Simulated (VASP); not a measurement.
Here is a VASP 6.6.1 calculation.

File INCAR:

```
ALGO     = Normal         # electronic algorithm
EDIFF    = 1E-8           # SCF threshold, eV
ENCUT    = 520            # plane-wave cutoff, eV
GGA      = CA             # functional
IBRION   = 8              # ionic algorithm
ISIF     = 2              # what is computed and relaxed
ISMEAR   = -1             # smearing method
LASPH    = True           # aspherical terms in the spheres
LCHARG   = False          # write CHGCAR
LREAL    = False          # projectors in reciprocal space
LWAVE    = False          # write WAVECAR
NELM     = 100            # most SCF steps
NSW      = 1              # ionic steps
PREC     = Accurate       # precision mode
SIGMA    = 0.15           # smearing width, eV
```

KPOINTS

```
k-points
0
Gamma
  12 12 12
```

POSCAR

```
AgPt3
1.0
    3.8869565307      0.0000000000      0.0000000000
    0.0000000000      3.8869565307      0.0000000000
    0.0000000000      0.0000000000      3.8869565307
Ag Pt
1 3
Direct
    0.0000000000      0.0000000000      0.0000000000
    0.0000000000      0.5000000000      0.5000000000
    0.5000000000      0.0000000000      0.5000000000
    0.5000000000      0.5000000000      0.0000000000
```

Potentials or basis: VASP PAW LDA potentials, release 64 (Ag, Pt).

Launch:

```console
$ cat potpaw_LDA.64/Ag/POTCAR potpaw_LDA.64/Pt/POTCAR > POTCAR
$ mpirun -np 1 vasp_std > vasp.out
```

Task: What does it give for the highest phonon frequency at Γ?

Result: 220 cm⁻¹.

Phonon frequencies in cm⁻¹ (negative: imaginary):
```csv
q point,frequencies
"(0.000, 0.000, 0.000)",0 0 0 131 131 131 142 142 142 220 220 220
```

Caveat: the cell stands under pressure or tension, which shifts response properties.

Timing: the LDA phonon run behind this took 37 min of wall time on one MPI rank of virtual AMD Turin. The host was shared with other jobs.

Follow-up:

There is a warning in the output of the VASP run above:

```
Your highest band is occupied at some k-points! Unless you are
performing a calculation for an insulator or semiconductor, without
unoccupied bands, you have included TOO FEW BANDS!! Please increase
the parameter NBANDS in file INCAR to ensure that the highest band
is unoccupied at all k-points. It is always recommended to include
a few unoccupied bands to accelerate the convergence of
molecular-dynamics runs (even for insulators or semiconductors),
since the presence of unoccupied bands improves wavefunction
prediction and helps to suppress 'band-crossings'.
```

With 24 bands the highest one wasn't always empty. A run without an empty band can't tell whether further states should be occupied, and if they should, its results are off.

So the calculation was run again with this line in the INCAR, all else as before:

```
NBANDS = 34
```

The warning no longer appears.

|  | first run | second run |
| --- | --- | --- |
| highest mode of the calculated cell (cm⁻¹) | 220 | 220 |

Here the values hardly move, which could only be known by checking.

Both runs used VASP 6.6.1, the later one in a build with local bug fixes. The second took 25 min on one core of an Intel Xeon Platinum 8375C, on a shared host.
